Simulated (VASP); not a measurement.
# SBr: vacancies and antisites compared, part 22 of 23

Wanted: a map of the native defects of SBr, all in one supercell and at one level. The start is a cell from a database of measured crystal structures.

VASP 6.6.1, plane waves and PAW; the level of theory is named at each step.

So far, formation energy of the neutral defect (eV): step 13 (energies of this defect, 31 atoms, defect vacancy, element Br) 1.03; step 20 (this defect's formation energies, 31 atoms, defect vacancy, element S) 0.573; step 26 (energies of this defect, 32 atoms, defect substitution, element S) 0.859; step 33 (energies of this defect, 32 atoms, defect substitution, element Br) 1.21.

### Step 35. Going on with the relaxation, 33 atoms, charge 0, defect interstitial Br

Level of this step: PBEsol, spin-polarised, with small moments to start from; plane waves and PAW (Br, S) (VASP).

File INCAR:

```
SYSTEM = S16Br17
PREC = Normal
ENCUT = 300
EDIFF = 1E-05
NELM = 120
ISMEAR = 0
SIGMA = 0.05
LREAL = Auto
ALGO = Fast
GGA = PS
ISPIN = 2
MAGMOM = 0 0 0 0 0 0 0 0 0 0.6 0 0 0 0 0.6 0 0.6 0 0 0 0 0 0 0 0 0 0 0 0.6 0 0 0 0
LORBIT = 11
LWAVE = True
LCHARG = .TRUE.
NCORE = 8
IBRION = 2
NSW = 50
ISIF = 2
EDIFFG = -0.03
POTIM = 0.25
MAXMIX = 40
ISYM = 0
```

File POSCAR:

```
S16Br17
1.0
   13.7953304268      0.0000000000      0.0000000000
    0.0000000000      6.5588455060      4.9647445428
    0.0000000000     -6.5588455060      4.9647445428
Br S
17 16
Direct
    0.6649910126      0.2123667143      0.2638523016
    0.6710824507      0.2282310551      0.7708442365
    0.6575068217      0.7060026630      0.2665506908
    0.6552836633      0.6977796842      0.7801761369
    0.3316042265      0.2730819388      0.2221300534
    0.3369329288      0.2722841284      0.7204017651
    0.3282865032      0.7883519998      0.2355767190
    0.3408974992      0.7948512893      0.7266606935
    0.8339302816      0.4659204526      0.0349931772
    0.8270509966      0.4948753527      0.5279450426
    0.8207472461      0.9401011459      0.9802029515
    0.8345982105      0.0402823261      0.4798362417
    0.1681682955      0.0000018000      0.5002461320
    0.1655832814      0.0076753607      0.9724522226
    0.1832202713      0.5816983189      0.5492681218
    0.1643029654      0.5483775875      0.0104618912
    0.0604090012      0.2946538718      0.3397835935
    0.5477813927      0.3442969285      0.4512160885
    0.5501169814      0.3473712293      0.9567804537
    0.5469371300      0.8489541630      0.4582655057
    0.5461529410      0.8489360370      0.9705378202
    0.4532879039      0.4533910711      0.3430806545
    0.4552343790      0.4577386776      0.8509592996
    0.4541288684      0.9647879364      0.3534372148
    0.4622748070      0.9723350641      0.8558688691
    0.9361766156      0.0928253570      0.1619781867
    0.9449342808      0.0762471697      0.7034125172
    0.9412237737      0.6310213200      0.2192404967
    0.9446327004      0.6119737257      0.7166547248
    0.0330116799      0.1738445185      0.0135199923
    0.0633176252      0.1912711347      0.6552403174
    0.0349369631      0.7280101678      0.0994494977
    0.0418790725      0.7352827605      0.6298173600
```

File KPOINTS:

```
Automatic mesh
0
Gamma
1 2 2
0 0 0
```

Potentials, in the order of the species: Br and S (PBE family, release 64).

The run is started by

```sh
mpirun -np 8 vasp_std
```

Log:

```text
[... set-up lines as in an earlier step ...]
 entering main loop
       N       E                     dE             d eps       ncg     rms          rms(c)
DAV:   1     0.117194835048E+04    0.11719E+04   -0.67160E+04  2080   0.909E+02
DAV:   2     0.486918036867E+01   -0.11671E+04   -0.11360E+04  2680   0.215E+02
DAV:   3    -0.100298578863E+03   -0.10517E+03   -0.10328E+03  2304   0.730E+01
DAV:   4    -0.102886250335E+03   -0.25877E+01   -0.25582E+01  2576   0.123E+01
[...]
RMM:  13    -0.100898122101E+03   -0.21637E-03   -0.32930E-04  2139   0.384E-02    0.368E-02
RMM:  14    -0.100898159812E+03   -0.37711E-04   -0.11119E-04  2007   0.185E-02    0.200E-02
RMM:  15    -0.100898168944E+03   -0.91316E-05   -0.21439E-05  1296   0.861E-03
   1 F= -.10089817E+03 E0= -.10089817E+03  d E =-.100898E+03  mag=     0.0053
[... from here on, the cycles between the ionic steps are left out ...]
   2 F= -.10090629E+03 E0= -.10090629E+03  d E =-.812234E-02  mag=     0.0007
   5 F= -.10092665E+03 E0= -.10092665E+03  d E =-.151965E-01  mag=     0.0000
   9 F= -.10096247E+03 E0= -.10096247E+03  d E =-.156320E-01  mag=    -0.0020
  13 F= -.10099137E+03 E0= -.10099137E+03  d E =-.288954E-01  mag=     0.0006
  17 F= -.10101170E+03 E0= -.10101170E+03  d E =-.830719E-02  mag=     0.0002
  21 F= -.10102582E+03 E0= -.10102582E+03  d E =-.686841E-02  mag=     0.0003
  25 F= -.10103571E+03 E0= -.10103571E+03  d E =-.344499E-02  mag=    -0.0000
  29 F= -.10104104E+03 E0= -.10104104E+03  d E =-.355613E-02  mag=    -0.0001
  33 F= -.10104520E+03 E0= -.10104520E+03  d E =-.157628E-02  mag=    -0.0000
  37 F= -.10104876E+03 E0= -.10104876E+03  d E =-.168847E-02  mag=    -0.0002
  41 F= -.10105097E+03 E0= -.10105097E+03  d E =-.202901E-02  mag=     0.0000
  45 F= -.10105193E+03 E0= -.10105193E+03  d E =-.938458E-03  mag=    -0.0000
  49 F= -.10105424E+03 E0= -.10105424E+03  d E =-.738579E-03  mag=    -0.0001
  50 F= -.10105443E+03 E0= -.10105443E+03  d E =-.929923E-03  mag=    -0.0000
[...]
writing wavefunctions
```

Wall time 5.5 min (8 MPI ranks of Intel Xeon 6975P-C (Granite Rapids), shared host); peak memory 1.3 GiB.

OUTCAR, selected parts (step 35):

```text
 spin component 1
 k-point     1 :       0.0000    0.0000    0.0000
  band No.  band energies     occupation
    ...
    103       1.0721      1.00000
    104       1.1182      1.00000
    105       1.1893      1.00000
    106       1.2212      1.00000
    107       1.3242      1.00000
    108       2.6062      0.00000
    109       2.9574      0.00000
    110       3.0541      0.00000
    111       3.1604      0.00000
    112       3.2355      0.00000
    ...

 k-point     2 :       0.0000    0.5000    0.0000
  band No.  band energies     occupation
    ...
    103       1.0118      1.00000
    104       1.0893      1.00000
    105       1.1553      1.00000
    106       1.2422      1.00000
    107       1.3378      1.00000
    108       2.6086      0.00000
    109       3.0358      0.00000
    110       3.1529      0.00000
    111       3.2647      0.00000
    112       3.3646      0.00000
    ...

  Total        3.4707336      2.9756852      4.0763123     -1.6130807     -0.4367057      2.7099612
  in kB        6.1893558      5.3065364      7.2692838     -2.8766053     -0.7787769      4.8326711
  external PRESSURE =       6.2550587 kB  Pullay stress =       0.0000000 kB

 POSITION                                       TOTAL-FORCE (eV/Angst)
 -----------------------------------------------------------------------------------
      9.13833     -0.33615      2.44150        -0.001640     -0.005305      0.005876
      9.22602     -3.53061      4.94808         0.001013      0.001724     -0.005263
      9.12326      2.76950      4.85990        -0.001019      0.001901      0.000246
      9.09446     -0.41503      7.17312        -0.004502      0.001733     -0.007380
      4.54507      0.39341      2.43993         0.002153      0.003965      0.005172
      4.67336     -2.94428      4.97081         0.002236      0.002157      0.003156
      4.57708      3.64082      5.03726        -0.001353      0.006508     -0.001446
      4.66851      0.35630      7.75209        -0.002978     -0.000802     -0.000382
     11.48682      2.86024      2.47995        -0.000092     -0.006642      0.006678
     11.44766     -0.28052      4.96509         0.018706     -0.009939      0.007475
     11.25058     -0.05199      9.37542        -0.013887      0.004909     -0.024808
     11.58085     -3.05363      2.48266         0.015579     -0.013238      0.023509
      2.45349     -3.40983      2.62878         0.005997     -0.009665      0.006124
      2.22349     -6.17517      4.97479        -0.002827     -0.011088      0.016127
[...]
-----------------------------------------------------------------------------------
    total drift:                               -0.004143     -0.019380      0.001579

  FREE ENERGIE OF THE ION-ELECTRON SYSTEM (eV)
  ---------------------------------------------------
  free  energy   TOTEN  =      -101.0544281253 eV

  energy  without entropy=     -101.0544281253  energy(sigma->0) =     -101.05442813

 magnetization (x)
# of ion       s       p       d       tot
------------------------------------------
    1       -0.000  -0.000  -0.000  -0.000
    2       -0.000  -0.000  -0.000  -0.000
    3       -0.000  -0.000   0.000  -0.000
    4        0.000  -0.000  -0.000  -0.000
    5        0.000   0.000  -0.000   0.000
    6        0.000   0.000   0.000   0.000
    7        0.000   0.000   0.000   0.000
    8        0.000  -0.000   0.000  -0.000
    9        0.000   0.000  -0.000   0.000
   10       -0.000   0.000  -0.000   0.000
   11        0.000   0.000  -0.000   0.000
   12        0.000   0.000  -0.000   0.000
   13        0.000   0.000  -0.000   0.000
[...]
--------------------------------------------------
tot          0.000   0.000  -0.000   0.000

[... 5 parts as in an earlier step ...]

[... 10 further parts left out ...]
[key lines of the parts left out:]
E-fermi :   1.9655
```

The steps of the relaxation (22 of 50):

| step | energy less that of the first step (eV) | largest force (eV/Å) |
| --- | --- | --- |
| 1 | 0.0000 | 0.3196 |
| 3 | -0.0133 | 0.3030 |
| 6 | -0.0364 | 0.1673 |
| 8 | -0.0567 | 0.1945 |
| 10 | -0.0723 | 0.2550 |
| 13 | -0.0932 | 0.3096 |
| 15 | -0.1052 | 0.2313 |
| 17 | -0.1135 | 0.1660 |
| 20 | -0.1246 | 0.1368 |
| 22 | -0.1323 | 0.0640 |
| 24 | -0.1341 | 0.1296 |
| 27 | -0.1393 | 0.1240 |
| 29 | -0.1429 | 0.1408 |
| 31 | -0.1455 | 0.0950 |
| 34 | -0.1482 | 0.0534 |
| 36 | -0.1495 | 0.0890 |
| 38 | -0.1498 | 0.1637 |
| 41 | -0.1528 | 0.0590 |
| 43 | -0.1536 | 0.0615 |
| 45 | -0.1538 | 0.0731 |
| 48 | -0.1553 | 0.0671 |
| 50 | -0.1563 | 0.0759 |

The atoms that moved most (Å):

| atom | dx | dy | dz | length |
| --- | --- | --- | --- | --- |
| Br17 | -0.180 | -0.334 | -0.098 | 0.392 |
| Br11 | -0.072 | 0.211 | -0.158 | 0.273 |
| S26 | -0.177 | -0.001 | -0.162 | 0.240 |
| Br13 | 0.134 | -0.129 | 0.145 | 0.236 |
| Br8 | -0.034 | -0.091 | 0.198 | 0.221 |
| Br4 | 0.055 | 0.125 | -0.165 | 0.214 |
| Br12 | 0.067 | -0.171 | -0.100 | 0.209 |
| S30 | -0.113 | -0.007 | 0.171 | 0.205 |

The relaxed structure:

```xyz
33
Lattice="13.7953 0.0000 0.0000 0.0000 6.5588 4.9647 0.0000 -6.5588 4.9647" Properties=species:S:1:pos:R:3 pbc="T T T"
Br    9.1383   -0.3362    2.4415
Br    9.2260   -3.5306    4.9481
Br    9.1233    2.7695    4.8599
Br    9.0945   -0.4150    7.1731
Br    4.5451    0.3934    2.4399
Br    4.6734   -2.9443    4.9708
Br    4.5771    3.6408    5.0373
Br    4.6685    0.3563    7.7521
Br   11.4868    2.8602    2.4800
Br   11.4477   -0.2805    4.9651
Br   11.2506   -0.0520    9.3754
Br   11.5808   -3.0536    2.4827
Br    2.4535   -3.4098    2.6288
Br    2.2235   -6.1752    4.9748
Br    2.5258    0.2781    5.5540
Br    2.2279    3.5527    2.7657
Br    0.6531   -0.6301    3.0517
S     7.4829   -0.6909    3.9752
S     7.6090   -3.9302    6.5278
S     7.5551    2.5678    6.5028
S     7.6803   -0.7990    8.9423
S     6.2054    0.7555    3.9674
S     6.2885   -2.5221    6.5371
S     6.3190    4.0525    6.4713
S     6.4543    0.6824    9.1380
S    12.7381   -0.4543    1.1029
S    13.1313   -4.0807    4.0408
S    12.9805    2.7177    4.2226
S    13.0707   -0.7341    6.5166
S     0.3420    1.0446    1.1010
S     0.9458   -2.9958    4.2891
S     0.4650    4.1497    4.1283
S     0.5703    0.6804    6.7133
```

The run used up its steps with a largest force of 0.08 eV/Å at its last finished step, short of the threshold. The session uses it under a looser, picked bar, without proof that a minimum is near.

### Step 36. Relaxing the defect, 33 atoms, defect interstitial Br (run 2)

This cell carries charge +2, set by NELECT and balanced by a uniform background.

File INCAR:

```
SYSTEM = S16Br17
PREC = Normal
ENCUT = 300
EDIFF = 1E-05
NELM = 120
ISMEAR = 0
SIGMA = 0.05
LREAL = Auto
ALGO = Fast
GGA = PS
NELECT = 213
ISPIN = 2
MAGMOM = 0 0 0 0 0 0 0 0 0 0.6 0 0 0 0 0.6 0 0.6 0 0 0 0 0 0 0 0 0 0 0 0 0 0 0 0.6
LORBIT = 11
LWAVE = True
LCHARG = .FALSE.
NCORE = 8
IBRION = 2
NSW = 50
ISIF = 2
EDIFFG = -0.03
POTIM = 0.4
MAXMIX = 40
ISYM = 0
```

File POSCAR:

```
S16Br17
1.0
   13.7953304268      0.0000000000      0.0000000000
    0.0000000000      6.5588455060      4.9647445428
    0.0000000000     -6.5588455060      4.9647445428
Br S
17 16
Direct
    0.6661571000      0.2175485900      0.2768801000
    0.6661571000      0.2175485900      0.7768801000
    0.6661571000      0.7175485900      0.2768801000
    0.6661571000      0.7175485900      0.7768801000
    0.3338429000      0.2768801000      0.2175485900
    0.3338429000      0.2768801000      0.7175485900
    0.3338429000      0.7768801000      0.2175485900
    0.3338429000      0.7768801000      0.7175485900
    0.8338429000      0.4675485900      0.0268801000
    0.8329247900      0.4686937900      0.5270481000
    0.8338429000      0.9675485900      0.0268801000
    0.8338429000      0.9675485900      0.5268801000
    0.1661571000      0.0268801000      0.4675485900
    0.1661571000      0.0268801000      0.9675485900
    0.1660004300      0.5244225600      0.4694123200
    0.1661571000      0.5268801000      0.9675485900
    0.9996984700      0.4124357300      0.4122847800
    0.5459795500      0.3470183800      0.4580529300
    0.5459795500      0.3470183800      0.9580529300
    0.5459795500      0.8470183800      0.4580529300
    0.5459795500      0.8470183800      0.9580529300
    0.4540204500      0.4580529300      0.3470183800
    0.4540204500      0.4580529300      0.8470183800
    0.4540204500      0.9580529300      0.3470183800
    0.4540204500      0.9580529300      0.8470183800
    0.9522572100      0.0995044900      0.2070983000
    0.9540204500      0.0970183800      0.7080529300
    0.9537812100      0.5983412600      0.2114150200
    0.9544415300      0.5896776900      0.7081717100
    0.0479014900      0.2076731700      0.0935293900
    0.0459772700      0.2104871400      0.5974145500
    0.0459795500      0.7080529300      0.0970183800
    0.0454166500      0.7036668900      0.5878033900
```

KPOINTS is that of step 35.

The run is started by

```sh
mpirun -np 8 vasp_std
```

Log:

```text
[... set-up lines as in an earlier step ...]
 entering main loop
       N       E                     dE             d eps       ncg     rms          rms(c)
DAV:   1     0.117021233193E+04    0.11702E+04   -0.66604E+04  2048   0.915E+02
DAV:   2     0.643408068612E+01   -0.11638E+04   -0.11321E+04  2624   0.217E+02
DAV:   3    -0.100609575998E+03   -0.10704E+03   -0.10504E+03  2256   0.743E+01
DAV:   4    -0.103513740792E+03   -0.29042E+01   -0.28556E+01  2600   0.127E+01
DAV:   5    -0.103591978425E+03   -0.78238E-01   -0.78086E-01  2640   0.201E+00BRMIX: very serious problems
 the old and the new charge density differ
 old charge density:   215.00000 new  213.00007
    0.567E+01
RMM:   6    -0.100991270403E+03    0.26007E+01   -0.35916E+00  2048   0.334E+00    0.345E+01
RMM:   7    -0.100652215459E+03    0.33905E+00   -0.36077E+00  2058   0.404E+00    0.466E+00
RMM:   8    -0.100628556682E+03    0.23659E-01   -0.59335E-01  2065   0.202E+00    0.207E+00
RMM:   9    -0.100598628900E+03    0.29928E-01   -0.15738E-01  2325   0.852E-01    0.896E-01
[...]
RMM:  16    -0.100597751458E+03   -0.56095E-04   -0.51043E-05  1655   0.145E-02    0.160E-02
RMM:  17    -0.100597763198E+03   -0.11740E-04   -0.18081E-05  1240   0.852E-03    0.111E-02
RMM:  18    -0.100597770163E+03   -0.69646E-05   -0.10500E-05  1159   0.642E-03
   1 F= -.10059777E+03 E0= -.10059217E+03  d E =-.100598E+03  mag=     0.0111
[... from here on, the cycles between the ionic steps are left out ...]
   2 F= -.10192433E+03 E0= -.10191700E+03  d E =-.132656E+01  mag=    -0.0193
   5 F= -.10258555E+03 E0= -.10258044E+03  d E =-.347897E+00  mag=    -1.0054
   9 F= -.10328521E+03 E0= -.10328432E+03  d E =-.204398E+00  mag=    -1.0014
  13 F= -.10350936E+03 E0= -.10350917E+03  d E =-.837178E-01  mag=    -1.0008
  17 F= -.10357348E+03 E0= -.10357343E+03  d E =-.201637E-01  mag=    -0.9940
  21 F= -.10363060E+03 E0= -.10363046E+03  d E =-.914631E-02  mag=    -0.9960
  25 F= -.10369568E+03 E0= -.10369436E+03  d E =-.742325E-01  mag=    -0.9833
  29 F= -.10385063E+03 E0= -.10384511E+03  d E =-.995615E-01  mag=    -0.9136
  33 F= -.10399166E+03 E0= -.10398592E+03  d E =-.556779E-01  mag=    -0.8943
  37 F= -.10408142E+03 E0= -.10407190E+03  d E =-.363627E-01  mag=    -0.2369
  41 F= -.10412712E+03 E0= -.10411752E+03  d E =-.441345E-01  mag=     0.0662
  45 F= -.10421457E+03 E0= -.10420514E+03  d E =-.185266E-01  mag=     0.3047
  49 F= -.10436285E+03 E0= -.10435172E+03  d E =-.460287E-01  mag=     0.0154
  50 F= -.10440191E+03 E0= -.10438834E+03  d E =-.850912E-01  mag=     0.0413
[...]
opt :   3.6313  next Energy=  -104.408988 (dE=-0.922E-01)
 writing wavefunctions
```

The job ended after 7.2 min (8 MPI ranks; peak memory 1.3 GiB).

### Finishing the relaxation

The relaxation in step 35 stopped after 50 ionic steps without meeting its force threshold of 0.03 eV/Å, because NSW = 50 allowed no more. The sign is a missing line: its log doesn't end with «reached required accuracy». So its last structure isn't yet a minimum, and its CONTCAR becomes the POSCAR of a further run.

The new tries, beside the failed run:

| run | outcome | wall time |
| --- | --- | --- |
| first run | not converged after 50 ionic steps | 5.5 min |
| a restart from CONTCAR | converged after 2 ionic steps | 73 s |

The first run was on 8 MPI ranks of Intel Xeon 6975P-C (Granite Rapids), shared host. The rerun used another build of VASP 6.6.1, on 8 MPI ranks of AMD EPYC (Zen 3) in a virtual machine, shared host. The input that worked differs from the first in these lines:

```diff
-NSW = 50
+NSW = 200
```

Started by `mpirun -np 8 vasp_std`, it ends with:

```text
RMM:   2    -0.101054866121E+03   -0.14181E-03   -0.16555E-03  2080   0.995E-02    0.743E-02
RMM:   3    -0.101054874398E+03   -0.82771E-05   -0.22929E-04  2096   0.417E-02    0.203E-02
RMM:   4    -0.101054875474E+03   -0.10763E-05   -0.51225E-05  1625   0.184E-02
   2 F= -.10105488E+03 E0= -.10105488E+03  d E =-.496453E-03  mag=    -0.0013
 trial-energy change:   -0.000496  1 .order   -0.000474   -0.000751   -0.000197
 step:   1.3562(harm=  1.3562)  dis= 0.00169  next Energy=  -101.054888 (dE=-0.509E-03)
 reached required accuracy - stopping structural energy minimisation
 writing wavefunctions
```

Among its results: energy -101.0549 eV; no gap; pressure 0.62 GPa; moment of the cell 0.001 μB. The further steps changed the free energy by -0.4 meV for the cell. Wherever the unfinished run's energy is used above, it is off by that much.

(Part 22 of 23 ends here.)

[Lines on the potential files, build, host, timing and source positions are cut from VASP's logs without a mark.]

[Logs are printed without paths, hosts, clocks, repeated set-up lines and the standing remarks that a program may print on its own settings, such as how far it seeks lower states.]

[Hosts, paths, dates, database ids (printed as entryN), source tags and the programs' standing remarks are cut or masked in the printed files.]

[In band tables of VASP the shares of atoms and orbitals are scaled to a sum of 1 inside the atoms' spheres.]

[Runs that stopped without an error message from VASP are left out.]
